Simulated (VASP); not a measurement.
# SnSe2: how numerical settings change the zone-centre modes, part 2 of 3

How far do the zone-centre frequencies of SnSe2 depend on the numerical settings? The starting structure is a measured crystal structure from the Crystallography Open Database.

VASP 6.6.1.

### 2. Reference modes (continued)

Level of this step: LDA; plane waves and PAW (Sn_d, Se) (VASP).

OUTCAR, selected parts (step 2):

```text
ion  position               nearest neighbor table
   1  0.000  0.000  0.000-   2 2.70   3 2.70   3 2.70   2 2.70   2 2.70   3 2.70
   2  0.667  0.333  0.732-   1 2.70   1 2.70   1 2.70
   3  0.333  0.667  0.268-   1 2.70   1 2.70   1 2.70

  LATTYP: Found a hexagonal cell.
 ALAT       =     3.8071073613
 C/A-ratio  =     1.5464906740

 Subroutine GETGRP returns: Found 12 space group operations
 (whereof 12 operations were pure point group operations)

The static configuration has the point symmetry D_3d.

 Found     24 irreducible k-points:

   k-points           NKPTS =     24   k-points in BZ     NKDIM =     24   number of bands    NBANDS=     19

   dimension x,y,z NGX =    28 NGY =   28 NGZ =   42
   dimension x,y,z NGXF=    56 NGYF=   56 NGZF=   84

   ENCUT  =  450.0 eV  33.07 Ry    5.75 a.u.   6.59  6.59 10.18*2*pi/ulx,y,z

   NELECT =      26.0000    total number of electrons

 k-points in reciprocal lattice and weights: Automatic mesh
   0.00000000  0.00000000  0.00000000       0.007
   0.16666667 -0.00000000  0.00000000       0.042
   0.33333333  0.00000000  0.00000000       0.042
   0.50000000 -0.00000000  0.00000000       0.021
   0.16666667  0.16666667  0.00000000       0.042
   0.33333333  0.16666667  0.00000000       0.083
   0.33333333  0.33333333  0.00000000       0.014
   0.00000000  0.00000000  0.25000000       0.014
   0.16666667 -0.00000000  0.25000000       0.042
[...]
0.33333333  0.16666667  0.50000000       0.083
   0.33333333  0.33333333  0.50000000       0.014

 average (electrostatic) potential at core
       1-101.8929       2 -59.0834       3 -59.0834

  Total        0.0031853      0.0031853     -0.0006025      0.0000000      0.0000000     -0.0000000
  in kB        0.0690548      0.0690548     -0.0130627      0.0000000      0.0000000     -0.0000000
  external PRESSURE =       0.0416823 kB  Pullay stress =       0.0000000 kB

  energy-cutoff  :      450.00
  volume of cell :       73.90
      direct lattice vectors                 reciprocal lattice vectors
     3.807107361  0.000000000  0.000000000     0.262666614  0.151650640  0.000000000
    -1.903553681  3.297051690  0.000000000     0.000000000  0.303301281  0.000000000
     0.000000000  0.000000000  5.887656029     0.000000000  0.000000000  0.169846879

 POSITION                                       TOTAL-FORCE (eV/Angst)
 -----------------------------------------------------------------------------------
      0.00000      0.00000      0.00000        -0.000000      0.000000      0.000000
      1.90355      1.09902      4.31191         0.000000      0.000000     -0.000595
     -0.00000      2.19803      1.57575        -0.000000      0.000000      0.000595
 -----------------------------------------------------------------------------------
    total drift:                                0.000000     -0.000000      0.000000

 MACROSCOPIC STATIC DIELECTRIC TENSOR (including local field effects in DFT)
 ------------------------------------------------------
          17.936993     0.000000    -0.000000
           0.000000    17.936993     0.000000
          -0.000000     0.000000    21.141688
 ------------------------------------------------------

 PIEZOELECTRIC TENSOR (including local field effects)  for field in x, y, z        (C/m^2)
          XX          YY          ZZ          XY          YZ          ZX
  --------------------------------------------------------------------------------
  x     0.00000     0.00000     0.00000     0.00000     0.00000     0.00000
  y     0.00000     0.00000     0.00000     0.00000     0.00000     0.00000
  z     0.00000     0.00000     0.00000     0.00000     0.00000     0.00000

 BORN EFFECTIVE CHARGES (including local field effects) (in |e|, cummulative output)
 ---------------------------------------------------------------------------------
 ion    1
    1     5.45698     0.00000     0.00000
    2     0.00000     5.45698    -0.00000
    3     0.00000     0.00000     2.54079
 ion    2
    1    -2.72849    -0.00000     0.00000
    2    -0.00000    -2.72849     0.00000
    3     0.00000    -0.00000    -1.27039
 ion    3
    1    -2.72849    -0.00000    -0.00000
    2    -0.00000    -2.72849     0.00000
    3    -0.00000    -0.00000    -1.27039

 Eigenvectors and eigenvalues of the dynamical matrix
 ----------------------------------------------------

   1 f  =    7.294345 THz    45.831724 2PiTHz  243.313174 cm-1    30.166975 meV
             X         Y         Z           dx          dy          dz
      0.000000  0.000000  0.000000     0.000000    0.000000   -0.756315
      1.903554  1.099017  4.311906     0.000000    0.000000    0.462595
     -0.000000  2.198034  1.575750    -0.000000   -0.000000    0.462595

   2 f  =    5.452818 THz    34.261065 2PiTHz  181.886425 cm-1    22.551032 meV
             X         Y         Z           dx          dy          dz
      0.000000  0.000000  0.000000     0.000000    0.000000    0.000000
      1.903554  1.099017  4.311906     0.000000    0.000000    0.707107
     -0.000000  2.198034  1.575750    -0.000000   -0.000000   -0.707107

   3 f  =    4.359846 THz    27.393721 2PiTHz  145.428811 cm-1    18.030866 meV
             X         Y         Z           dx          dy          dz
      0.000000  0.000000  0.000000     0.628052    0.420963    0.000000
      1.903554  1.099017  4.311906    -0.384421   -0.257665    0.000000
     -0.000000  2.198034  1.575750    -0.384421   -0.257665    0.000000

   4 f  =    4.359846 THz    27.393721 2PiTHz  145.428811 cm-1    18.030866 meV
             X         Y         Z           dx          dy          dz
      0.000000  0.000000  0.000000     0.420963   -0.628052    0.000000
      1.903554  1.099017  4.311906    -0.257665    0.384421    0.000000
     -0.000000  2.198034  1.575750    -0.257665    0.384421    0.000000

   5 f  =    3.812995 THz    23.957757 2PiTHz  127.187838 cm-1    15.769275 meV
             X         Y         Z           dx          dy          dz
      0.000000  0.000000  0.000000    -0.000000   -0.000000    0.000000
      1.903554  1.099017  4.311906     0.587373    0.393692   -0.000000
     -0.000000  2.198034  1.575750    -0.587373   -0.393692    0.000000

   6 f  =    3.812995 THz    23.957757 2PiTHz  127.187838 cm-1    15.769275 meV
             X         Y         Z           dx          dy          dz
      0.000000  0.000000  0.000000    -0.000000   -0.000000    0.000000
      1.903554  1.099017  4.311906     0.393692   -0.587373    0.000000
     -0.000000  2.198034  1.575750    -0.393692    0.587373    0.000000

   7 f/i=    0.003471 THz     0.021810 2PiTHz    0.115786 cm-1     0.014356 meV
             X         Y         Z           dx          dy          dz
      0.000000  0.000000  0.000000    -0.650891   -0.068422    0.000000
      1.903554  1.099017  4.311906    -0.531701   -0.055892    0.000000
     -0.000000  2.198034  1.575750    -0.531701   -0.055892    0.000000

   8 f/i=    0.003471 THz     0.021810 2PiTHz    0.115786 cm-1     0.014356 meV
             X         Y         Z           dx          dy          dz
      0.000000  0.000000  0.000000     0.068422   -0.650891    0.000000
      1.903554  1.099017  4.311906     0.055892   -0.531701    0.000000
     -0.000000  2.198034  1.575750     0.055892   -0.531701    0.000000

   9 f/i=    0.008413 THz     0.052858 2PiTHz    0.280613 cm-1     0.034792 meV
             X         Y         Z           dx          dy          dz
      0.000000  0.000000  0.000000    -0.000000   -0.000000   -0.654208
      1.903554  1.099017  4.311906    -0.000000   -0.000000   -0.534795
     -0.000000  2.198034  1.575750    -0.000000   -0.000000   -0.534795

 MACROSCOPIC STATIC DIELECTRIC TENSOR IONIC CONTRIBUTION
 ------------------------------------------------------
          13.829513     0.000000    -0.000000
           0.000000    13.829513     0.000000
          -0.000000     0.000000     1.070898
 ------------------------------------------------------

 ELASTIC MODULI CONTR FROM IONIC RELAXATION (kBar)
 Direction    XX          YY          ZZ          XY          YZ          ZX
 --------------------------------------------------------------------------------
 XX        -129.9539   -109.0792   -316.9056     -0.0000     42.1661      0.0000
 YY        -109.0792   -129.9539   -316.9056     -0.0000    -42.1661     -0.0000
 ZZ        -316.9056   -316.9056   -840.2950     -0.0000     -0.0000     -0.0000
 XY          -0.0000     -0.0000     -0.0000    -10.4373     -0.0000     55.1146
 YZ          42.1661    -42.1661     -0.0000     -0.0000   -170.3477     -0.0000
 ZX           0.0000     -0.0000     -0.0000     55.1146     -0.0000   -291.0337
 --------------------------------------------------------------------------------

 PIEZOELECTRIC TENSOR IONIC CONTR  for field in x, y, z        (C/m^2)
          XX          YY          ZZ          XY          YZ          ZX
  --------------------------------------------------------------------------------
  x     0.00000     0.00000     0.00000    -0.00000    -0.00000     0.00000
  y     0.00000     0.00000     0.00000     0.00000     0.00000    -0.00000
  z    -0.00000     0.00000    -0.00000     0.00000     0.00000    -0.00000
```

Energies printed during the response cycles are not total energies of the cell.

Reference: the zone-centre modes are A2u 243.3, A1g 181.9, Eu 145.4, Eg 127.2 cm⁻¹.

### 3. Modes with a 4×4×2 mesh

Against step 2 the input has a 4×4×2 mesh.

File INCAR:

```
SYSTEM = SnSe2
PREC = Accurate
ENCUT = 450
EDIFF = 1E-08
NELM = 100
ISMEAR = 0
SIGMA = 0.03
LREAL = .FALSE.
ALGO = Normal
GGA = CA
NBANDS = 19
LORBIT = 11
LWAVE = .FALSE.
LCHARG = .FALSE.
KPAR = 2
IBRION = 8
LEPSILON = .TRUE.
ISIF = 2
```

File POSCAR:

```
SnSe2
1.0
    3.8071073613      0.0000000000      0.0000000000
   -1.9035536806      3.2970516898      0.0000000000
    0.0000000000      0.0000000000      5.8876560292
Sn Se
1 2
Direct
    0.0000000000      0.0000000000      0.0000000000
    0.6666666667      0.3333333333      0.7323637513
    0.3333333333      0.6666666667      0.2676362487
```

File KPOINTS:

```
Automatic mesh
0
Gamma
4 4 2
0 0 0
```

Potentials, in the order of the species: Sn_d and Se (LDA family, release 64).

Command:

```bash
mpirun -np 2 vasp_std
```

The log of the run:

```text
[... set-up lines as in an earlier step ...]
 entering main loop
       N       E                     dE             d eps       ncg     rms          rms(c)
DAV:   1     0.183709667779E+03    0.18371E+03   -0.11252E+04   304   0.146E+03
DAV:   2     0.693131418385E+01   -0.17678E+03   -0.17139E+03   315   0.364E+02
DAV:   3    -0.133797232438E+02   -0.20311E+02   -0.19843E+02   391   0.111E+02
DAV:   4    -0.139811512126E+02   -0.60143E+00   -0.60024E+00   346   0.200E+01
[...]
DAV:  13    -0.136940282699E+02   -0.75375E-07   -0.24987E-07   339   0.410E-03    0.158E-03
DAV:  14    -0.136940282596E+02    0.10316E-07   -0.33572E-08   313   0.113E-03    0.493E-04
DAV:  15    -0.136940282599E+02   -0.26012E-09   -0.36586E-09   182   0.452E-04
   1 F= -.13694028E+02 E0= -.13694028E+02  d E =-.163223E-15
 Linear response reoptimize wavefunctions to high precision
DAV:   1    -0.136940282600E+02   -0.10323E-09   -0.46299E-10   206   0.177E-04
DAV:   2    -0.136940282599E+02    0.10459E-09   -0.86864E-11   176   0.864E-05
[...]
RMM:  14    -0.806329258752E-01   -0.93950E-08   -0.49608E-09   617   0.109E-05    0.431E-08
 first order change of Fermi-energy  -0.14837E-04
 force on displaced ion       2 direction 1 :  -3.727  -0.002   0.001
 Born effective charge ion    2 direction 1 :  -3.703   0.001  -0.000
 Linear response progress:
  Degree of freedom:   4/  4
       N       E                     dE             d eps       ncg     rms          rms(c)
RMM:   1    -0.990827774295E-01   -0.99083E-01    0.66895E-02   651   0.153E+00
RMM:   2    -0.971489174024E-01    0.19339E-02   -0.22763E-03   540   0.257E-01    0.949E-02
RMM:   3    -0.970182016054E-01    0.13072E-03   -0.26916E-04   575   0.806E-02    0.439E-02
RMM:   4    -0.970118749061E-01    0.63267E-05   -0.43940E-05   588   0.392E-02    0.195E-02
[...]
RMM:   9    -0.970294948419E-01    0.13537E-07    0.24264E-07   605   0.183E-04    0.341E-05
RMM:  10    -0.970293886231E-01    0.10622E-06    0.14400E-07   624   0.510E-05    0.899E-06
RMM:  11    -0.970293943039E-01   -0.56809E-08   -0.95848E-08   638   0.217E-05    0.309E-06
 first order change of Fermi-energy   0.55627E+00
 force on displaced ion       2 direction 3 :   0.000  -0.000  -8.715
 Born effective charge ion    2 direction 3 :   0.000   0.000  -1.263
 Born effective charges drift removed
 Linear response finished
```

Run time: 62 s. Hardware: 2 MPI ranks of Intel Xeon 6975P-C (Granite Rapids), shared host; peak memory 0.43 GiB.

From OUTCAR (step 3):

```text
  Total        0.3754002      0.3754002     -0.3130688      0.0000000      0.0000000      0.0000000
  in kB        8.1384513      8.1384513     -6.7871434      0.0000000      0.0000000      0.0000000
  external PRESSURE =       3.1632531 kB  Pullay stress =       0.0000000 kB

 POSITION                                       TOTAL-FORCE (eV/Angst)
 -----------------------------------------------------------------------------------
      0.00000      0.00000      0.00000         0.000000      0.000000      0.000000
      1.90355      1.09902      4.31191        -0.000000      0.000000      0.067859
     -0.00000      2.19803      1.57575        -0.000000     -0.000000     -0.067859
 -----------------------------------------------------------------------------------
    total drift:                                0.000000     -0.000000      0.000000

 MACROSCOPIC STATIC DIELECTRIC TENSOR (including local field effects in DFT)
 ------------------------------------------------------
          22.770227     0.000000    -0.000000
           0.000000    22.770227     0.000000
          -0.000000     0.000000    45.336003
 ------------------------------------------------------

 MACROSCOPIC STATIC DIELECTRIC TENSOR IONIC CONTRIBUTION
 ------------------------------------------------------
          16.599061     0.000000     0.000000
           0.000000    16.599061     0.000000
           0.000000     0.000000     0.924682
 ------------------------------------------------------

[... 1 part as in an earlier step ...]

[... 1 further part left out ...]
```

The log as kept lacks single lines of electronic cycles.

With a 4×4×2 mesh the modes are A2u 243.3, A1g 186.3, Eu 144.3, Eg 129.4 cm⁻¹; the largest shift is +4.4 cm⁻¹, in A1g, from the reference.

### 4. Modes with a cutoff of 240 eV

Against step 2 the input has ENCUT = 240.

INCAR: that of step 3 with these lines changed.

```diff
@@ -2,3 +2,3 @@
 PREC = Accurate
-ENCUT = 450
+ENCUT = 240
 EDIFF = 1E-08
```

POSCAR is that of step 3.

File KPOINTS:

```
Automatic mesh
0
Gamma
6 6 4
0 0 0
```

Command:

```bash
mpirun -np 2 vasp_std
```

The log of the run:

```text
[... set-up lines as in an earlier step ...]
 entering main loop
       N       E                     dE             d eps       ncg     rms          rms(c)
DAV:   1     0.138846372770E+03    0.13885E+03   -0.82584E+03   923   0.920E+02
DAV:   2    -0.201109914772E+01   -0.14086E+03   -0.13709E+03  1051   0.254E+02
DAV:   3    -0.138431876708E+02   -0.11832E+02   -0.11723E+02  1119   0.807E+01
DAV:   4    -0.140599208908E+02   -0.21673E+00   -0.21656E+00  1110   0.120E+01
[...]
DAV:  12    -0.137739565423E+02    0.23356E-06   -0.73244E-07  1120   0.511E-03    0.404E-03
DAV:  13    -0.137739566061E+02   -0.63756E-07   -0.19529E-07  1023   0.327E-03    0.140E-03
DAV:  14    -0.137739565965E+02    0.95351E-08   -0.29140E-08   920   0.951E-04
   1 F= -.13773957E+02 E0= -.13773957E+02  d E =-.519347E-14
 Linear response reoptimize wavefunctions to high precision
DAV:   1    -0.137739565975E+02   -0.96770E-09   -0.29821E-09   872   0.381E-04
DAV:   2    -0.137739565975E+02   -0.41837E-10   -0.13966E-10   489   0.834E-05
 Linear response G [H, r] |phi>, progress :
  Direction:   1
[...]
RMM:  13    -0.797210045467E-01    0.15268E-07    0.13772E-08  2420   0.197E-05    0.995E-08
 first order change of Fermi-energy   0.20947E-04
 force on displaced ion       2 direction 1 :  -3.691  -0.002   0.000
 Born effective charge ion    2 direction 1 :  -2.928   0.000  -0.000
 Linear response progress:
  Degree of freedom:   4/  4
       N       E                     dE             d eps       ncg     rms          rms(c)
RMM:   1    -0.984856753350E-01   -0.98486E-01    0.68148E-02  1980   0.148E+00
RMM:   2    -0.965780098275E-01    0.19077E-02   -0.25047E-03  1609   0.264E-01    0.950E-02
RMM:   3    -0.964401636073E-01    0.13785E-03   -0.28138E-04  1725   0.844E-02    0.443E-02
RMM:   4    -0.964321634889E-01    0.80001E-05   -0.96222E-05  1765   0.407E-02    0.191E-02
[...]
RMM:  10    -0.964412771512E-01    0.88907E-07   -0.15344E-07  1836   0.806E-05    0.945E-06
RMM:  11    -0.964412805840E-01   -0.34328E-08   -0.17295E-07  1864   0.383E-05    0.352E-06
RMM:  12    -0.964412876603E-01   -0.70763E-08    0.56580E-08  1760   0.284E-05    0.941E-07
 first order change of Fermi-energy  -0.89195E+00
 force on displaced ion       2 direction 3 :  -0.000   0.000  -8.482
 Born effective charge ion    2 direction 3 :   0.000   0.000  -1.312
 Born effective charges drift removed
 Linear response finished
```

Elapsed: 66 s, on 2 MPI ranks; peak memory 0.37 GiB.

From OUTCAR (step 4):

```text
  Total       -0.2227973     -0.2227973     -0.2313549     -0.0000000     -0.0000000     -0.0000000
  in kB       -4.8301118     -4.8301118     -5.0156365     -0.0000000     -0.0000000     -0.0000000
  external PRESSURE =      -4.8919534 kB  Pullay stress =       0.0000000 kB

 POSITION                                       TOTAL-FORCE (eV/Angst)
 -----------------------------------------------------------------------------------
      0.00000      0.00000      0.00000        -0.000000      0.000000     -0.000000
      1.90355      1.09902      4.31191         0.000000     -0.000000     -0.006946
     -0.00000      2.19803      1.57575        -0.000000      0.000000      0.006946
 -----------------------------------------------------------------------------------
    total drift:                               -0.000000     -0.000000      0.000000

 MACROSCOPIC STATIC DIELECTRIC TENSOR (including local field effects in DFT)
 ------------------------------------------------------
          17.949773     0.000000    -0.000000
           0.000000    17.949773     0.000000
           0.000000     0.000000    21.188103
 ------------------------------------------------------

 MACROSCOPIC STATIC DIELECTRIC TENSOR IONIC CONTRIBUTION
 ------------------------------------------------------
          13.615026     0.000000     0.000000
           0.000000    13.615026     0.000000
           0.000000     0.000000     1.074312
 ------------------------------------------------------

[... 1 part as in an earlier step ...]

[... 1 further part left out ...]
```

With a cutoff of 240 eV the modes are A2u 243.7, A1g 181.8, Eu 146.7, Eg 127.6 cm⁻¹; the largest shift is +1.3 cm⁻¹, in Eu, from the reference.

### Correction: too coarse a k mesh for the dielectric tensor

The dielectric tensor of the phonon run in step 3 comes from a 4×4×2 mesh. It converges far more slowly with the k mesh than the energy does, because the transitions with the least energy weigh most and often lie in a small part of the zone. VASP doesn't warn of that, so only denser meshes can show it.

The rerun has a denser mesh (without the modes, to save time). Changes to INCAR:

```diff
-KPAR = 2
-IBRION = 8
```

KPOINTS:

```
Automatic mesh
0
Gamma
32 32 16
0 0 0
```

VASP rounds the bands to 24 for these ranks. Before and after:

| run | k mesh | ε∞ xx | ε∞ zz | wall time |
| --- | --- | --- | --- | --- |
| first run | 4×4×2 | 22.770 | 45.336 | 62 s |
| the same again | 4×4×2 | 22.770 | 45.335 | 24 s (on 32 ranks) |
| test | 6×6×3 | 16.788 | 30.428 | 20 s (on 32 ranks) |
| test | 8×8×4 | 16.075 | 17.972 | 34 s (on 32 ranks) |
| test | 12×12×6 | 14.417 | 16.718 | 90 s (on 32 ranks) |
| test | 16×16×8 | 14.259 | 15.528 | 3.2 min (on 32 ranks) |
| test | 24×24×12 | 14.199 | 15.221 | 8.4 min (on 32 ranks) |
| rerun | 32×32×16 | 14.199 | 15.131 | 51 min |

The last step of the series changes these results by at most 0.091 in ε∞, which is about how well the rerun is converged in this setting. The first run was on 2 MPI ranks of Intel Xeon 6975P-C (Granite Rapids), shared host. The new runs used another build of VASP 6.6.1, and the rerun was on 8 MPI ranks of AMD EPYC (Zen 4) in a virtual machine, shared host.

The same test was made on these other runs of the study:

| run | quantity | first | rerun | wall time, on various hosts |
| --- | --- | --- | --- | --- |
| LDA phonon run, 6×6×4 mesh, ENCUT 450 eV, rerun on 24×24×16 | ε∞ xx | 17.937 | 14.202 | 3.6 min (2 ranks) → 13 min (16 ranks) |
|  | ε∞ zz | 21.142 | 15.132 |  |
| LDA phonon run, 6×6×4 mesh, ENCUT 240 eV (step 4), rerun on 24×24×16 | ε∞ xx | 17.950 | 14.207 | 66 s (2 ranks) → 7.9 min (8 ranks) |
|  | ε∞ zz | 21.188 | 15.145 |  |

ε∞ xx goes from 22.770 to 14.199 (-37.6 %) and ε∞ zz goes from 45.336 to 15.131 (-66.6 %). The new values replace the first ones. Whatever else rests on the first run is still printed as it gave it, and may be off too.

(Part 2 of 3 ends here.)

[Lines on the potential files, build, host, timing and source positions are cut from VASP's logs without a mark.]

[Logs are printed without paths, hosts, clocks, repeated set-up lines and the standing remarks that a program may print on its own settings, such as how far it seeks lower states.]

[Hosts, paths, dates, database ids (printed as entryN), source tags and the programs' standing remarks are cut or masked in the printed files.]
